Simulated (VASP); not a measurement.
Set up this calculation in VASP 6.6.1, as the native input.

```
Task                   : relaxation of cell and atoms
Functional             : PBE
Potentials or basis    : VASP PAW PBE potentials, release 64 (Sn_d, C)
Cutoff                 : 600 eV
k mesh                 : 5 × 5 × 2
Occupations            : gaussian, width 0.2 eV
Spin                   : no spin polarisation
Dipole correction      : no
Further INCAR settings : ALGO = Normal; EDIFF = 1e-07; IBRION = 2; EDIFFG = -0.08; NSW = 36; ISIF = 3
```

The structure of SnC2 lies in POSCAR:

```
SnC2
1.0
    4.0189166300      0.0000000000      0.0000000000
   -2.0094583200      3.4804839000      0.0000000000
    0.0000000000      0.0000000000      8.0888836600
Sn C
2 4
Direct
    0.0000000000      0.0000000000      0.0000000000
    0.0000000000      0.0000000000      0.5000000000
    0.3333333300      0.6666666700      0.0291645900
    0.6666666700      0.3333333300      0.5291645900
    0.6666666700      0.3333333300      0.9708354100
    0.3333333300      0.6666666700      0.4708354100
```

The cell was generated, and may not be a known phase.

The input as run:

INCAR

```
PREC = Accurate ; ENCUT = 600
EDIFF = 1E-7 ; ISMEAR = 0
SIGMA = 0.2 ; LREAL = False
LASPH = True ; NELM = 120
ALGO = Normal ; ISIF = 3
LWAVE = False ; LCHARG = False
GGA = PE ; IBRION = 2
NSW = 36 ; EDIFFG = -0.08
GGA_COMPAT = False ; NELMIN = 4
```

KPOINTS

```
Automatic mesh
0
Gamma
  5 5 2
```

Potentials or basis: VASP PAW PBE potentials, release 64 (Sn_d, C).

Command:

```console
$ cat potpaw_PBE.64/Sn_d/POTCAR potpaw_PBE.64/C/POTCAR > POTCAR
$ mpirun -np 1 vasp_std > vasp.out
```

It gave:

- Relaxed volume: 18.62 Å³/atom
- Relaxed cell: a = 4.005 Å, b = 4.005 Å, c = 8.043 Å, α = 90.00°, β = 90.00°, γ = 120.00°
- Space group after relaxing (to 0.1 Å): P6_3/mmc (No. 194)
- Energy gained by relaxing: 2.7 meV/atom
- Ionic steps: 5
- Pressure after relaxing: 0.2 GPa
- Largest force after relaxing: 0.071 eV/Å

Caveat: the k points lie up to 0.39 Å⁻¹ apart in the final cell; the highest band isn't always empty, so the run may have too few bands; the relaxation stopped at a loose force limit of 0.08 eV/Å, so its end isn't a converged minimum.

It took 64 s on 1 thread of Intel(R) Xeon(R) 6975P-C (Granite Rapids), on a shared host, peak memory 0.27 GiB.

A closer look at the VASP input:

There is a warning in the output of the VASP run above:

```
Your highest band is occupied at some k-points! Unless you are
performing a calculation for an insulator or semiconductor, without
unoccupied bands, you have included TOO FEW BANDS!! Please increase
the parameter NBANDS in file INCAR to ensure that the highest band
is unoccupied at all k-points. It is always recommended to include
a few unoccupied bands to accelerate the convergence of
molecular-dynamics runs (even for insulators or semiconductors),
since the presence of unoccupied bands improves wavefunction
prediction and helps to suppress 'band-crossings'.
```

With 26 bands the highest one wasn't always empty. A run without an empty band can't tell whether further states should be occupied, and if they should, its results are off.

So the calculation was run again with this line in the INCAR, and nothing else changed:

```
NBANDS = 37
```

The warning no longer appears.

|  | first run | second run |
| --- | --- | --- |
| relaxed volume per atom (Å³) | 18.62 | 18.62 |
| relaxed length of the first cell vector (Å) | 4.005 | 4.005 |
| relaxed length of the third cell vector (Å) | 8.043 | 8.043 |

Here the values hardly move, which could only be known by checking.

Both runs used VASP 6.6.1, the later one in a build with local bug fixes. The second took 151 s on one core of an Intel Xeon Platinum 8375C, on a shared host.
